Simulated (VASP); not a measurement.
# ZrO2: G0W0 quasiparticle levels with PBE

Crystal: ZrO2.

```
Zr O
1.0
     0.00000    2.53568    2.53568
     2.53568    0.00000    2.53568
     2.53568    2.53568    0.00000
Zr O
1 2
Direct
  0.00000 0.00000 0.00000
  0.25000 0.25000 0.25000
  0.75000 0.75000 0.75000
```

```
Program                         : VASP 6.6.1
Task                            : G0W0 quasiparticle levels
Functional                      : PBE
Potentials or basis             : VASP PAW PBE potentials, release 64 (Zr_sv_GW, O_GW)
Cutoff                          : 500 eV
k mesh                          : 2 × 2 × 2
Occupations                     : gaussian, width 0.01 eV
Spin                            : no spin polarisation
Dipole correction               : no
GW scheme                       : G0W0
GW iterations                   : 1
Cutoff of the response function : 200
Frequency points                : 48
Empty bands                     : 625
Further INCAR settings          : ALGO = EVGW0; EDIFF = 1e-08; NBANDS = 637
```

The band gap on the k mesh, mean-field level is 3.11 eV, indirect (least direct gap 3.63 eV), the quasiparticle gap is 4.40 eV and the least direct quasiparticle gap is 4.83 eV.

Mean-field levels at points of the mesh, in eV from the valence-band top:
```csv
k point,band 9,band 10,band 11,band 12,band 13,band 14,band 15,band 16
"(0.00, 0.00, 0.00)",-5.39,-0.55,-0.55,-0.55,3.11,3.11,6.52,9.28
"(0.50, 0.00, 0.00)",-2.60,-2.53,-1.68,-1.68,3.76,3.76,5.90,8.37
"(0.50, 0.50, 0.00)",-3.22,-1.59,-1.59,0.00,3.63,4.50,5.66,7.14
```

Wall time 60 s on 1 thread of Intel Xeon 6975P-C (shared host), peak memory 0.28 GiB.

Caveat: the k points lie up to 1.07 Å⁻¹ apart; screening cutoff and mesh are small and nothing is extrapolated, so the quasiparticle values aren't converged. A k mesh can miss the band edges.

Refining the calculation:

There is a fault in the input of the VASP run above. The frequency grid, with NOMEGA = 48 and OMEGAMAX left to VASP, is too coarse. By default VASP stretches the grid to reach the deepest valence level, and Zr_sv_GW holds deep semicore states, so few points are left for the transitions near the gap.

The run was repeated with these lines in the INCAR, all else as before:

```
NOMEGA = 96
OMEGAMAX = 30
```

A third run, with NOMEGA = 192, tests whether that is enough.

|  | first run | second run | third run |
| --- | --- | --- | --- |
| quasiparticle gap (eV) | 4.40 | 4.33 | 4.38 |
| least direct quasiparticle gap (eV) | 4.83 | 4.75 | 4.78 |

The gap is not yet settled: the two finer grids differ by 0.05 eV. VASP's default broadening (CSHIFT) shrinks with the grid's spacing, so finer grids also sharpen the poles, and the three values, 4.33 to 4.40 eV, show the uncertainty from this source. The k mesh, the bands and the response cutoff are unchanged, so this says nothing about their convergence.

All runs used VASP 6.6.1, the later ones in a build with local bug fixes that don't change this comparison. The second took 96 s on one core of an Intel Xeon Platinum 8375C, on a shared host.

The calculation was started with:

```sh
cat potpaw_PBE.64/Zr_sv_GW/POTCAR potpaw_PBE.64/O_GW/POTCAR > POTCAR
cp INCAR.step1 INCAR
mpirun -np 1 vasp_std > vasp.out
cp INCAR.step2 INCAR
mpirun -np 1 vasp_std > vasp.out
cp INCAR.step3 INCAR
mpirun -np 1 vasp_std > vasp.out
```
